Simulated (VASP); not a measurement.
Ga2PN:

```
Ga P N
1.0
     3.56013    0.03020   -0.00585
     0.03020    3.50875    0.00655
    -0.01610    0.01804    9.96496
Ga P N
4 2 2
Direct
  0.97498 0.03174 0.30624
  0.98660 0.94322 0.70132
  0.48198 0.46825 0.48823
  0.46760 0.48651 0.98278
  0.98099 0.46222 0.85611
  0.48110 0.01447 0.16078
  0.98463 0.49652 0.39271
  0.50457 0.05706 0.58781
```

The cell was built by a generator and needn't be a form met in nature.

| Item | Value |
| --- | --- |
| Program | VASP 6.6.1 |
| Task | relaxation of cell and atoms |
| Functional | PBE |
| Potentials or basis | VASP PAW PBE potentials, release 64 (Ga_d, P, N) |
| Cutoff | 520 eV |
| k mesh | 6 × 6 × 3 |
| Occupations | gaussian, width 0.15 eV |
| Spin | no spin polarisation |

At the start: pressure 6.4 GPa; volume 15.56 Å³/atom.

Problem. Where does the relaxation end?

Solution. Over 34 steps the energy falls by 208.3 meV/atom and the volume is 15.86 Å³/atom (+1.9 %); space group P-4m2 (No. 115, to 0.05 Å).

The path:
```csv
step,energy change (eV),largest force (eV/Å),pressure (GPa),volume (Å³)
1,0.0000,5.4023,6.37,124.47
2,-1.1189,1.9507,-6.01,135.91
3,-1.2845,1.5758,-3.82,131.99
4,-1.5635,0.8073,0.56,126.21
5,-1.5672,0.7039,1.37,125.45
6,-1.6232,0.2984,0.08,126.71
7,-1.6250,0.3316,0.21,126.95
8,-1.6400,0.2312,-0.71,127.50
9,-1.6424,0.1923,-0.59,127.77
10,-1.6527,0.1565,0.09,126.86
11,-1.6537,0.1743,0.18,126.66
12,-1.6543,0.2044,0.36,126.28
13,-1.6601,0.0876,0.38,126.47
14,-1.6610,0.0951,0.38,126.53
15,-1.6615,0.1561,0.37,126.67
16,-1.6623,0.1089,-0.66,127.59
17,-1.6630,0.1179,-0.47,127.22
18,-1.6643,0.0899,-0.28,126.92
19,-1.6644,0.0705,-0.13,127.01
20,-1.6644,0.0654,-0.07,126.98
21,-1.6644,0.0683,-0.10,126.99
22,-1.6644,0.0639,-0.15,126.98
23,-1.6644,0.0679,-0.04,126.99
24,-1.6652,0.0467,-0.10,126.89
25,-1.6653,0.0753,0.10,126.84
26,-1.6653,0.0609,0.02,126.86
27,-1.6658,0.0330,0.05,126.84
28,-1.6658,0.0333,0.00,126.84
29,-1.6659,0.0441,0.01,126.82
30,-1.6659,0.0365,0.09,126.83
31,-1.6659,0.0396,0.08,126.83
32,-1.6659,0.0377,0.04,126.83
33,-1.6659,0.0373,0.03,126.83
34,-1.6660,0.0150,-0.04,126.89
```

Final structure:
```
Ga P N
1.0
     3.58606   -0.00143   -0.00052
    -0.00129    3.58680    0.00053
    -0.00021    0.00005    9.86493
Ga P N
4 2 2
Direct
  0.98412 0.99479 0.29283
  0.98286 0.99414 0.70124
  0.48269 0.49491 0.49702
  0.48153 0.49645 0.99702
  0.98167 0.49419 0.84957
  0.48376 0.99593 0.14445
  0.98317 0.49480 0.39783
  0.48265 0.99477 0.59602
```

The PBE cell relaxation behind this (8 atoms in its input) needed 12 min (wall time) on 4 MPI ranks of Intel Xeon Platinum 8259CL (Skylake/Cascade Lake). Command: `mpirun -np 4 vasp_std > vasp.out`. The host was shared with other jobs.

Refining the calculation:

The output of the VASP run above holds a warning:

```
You have a (more or less) 'small supercell' and for smaller cells
it is recommended to use the reciprocal-space projection scheme!
The real-space optimization is not efficient for small cells and it
is also less accurate ...
Therefore, set LREAL=.FALSE. in the INCAR file.
```

LREAL = Auto evaluates the projectors on a real-space grid. That approximation is meant to save time in large cells, and LREAL = .FALSE. avoids its error.

So the calculation was run again with this line in the INCAR, and nothing else changed:

```
LREAL = .FALSE.
```

The warning no longer appears.

|  | first run | second run |
| --- | --- | --- |
| relaxed volume per atom (Å³) | 15.86 | 15.86 |
| relaxed length of the first cell vector (Å) | 3.586 | 3.586 |
| relaxed length of the third cell vector (Å) | 9.865 | 9.866 |

Here the values hardly move, which could only be known by checking.

Both runs used VASP 6.6.1, the later one in a build with local bug fixes. The second took 14 min on one core of an Intel Xeon 6975P-C, on a shared host.
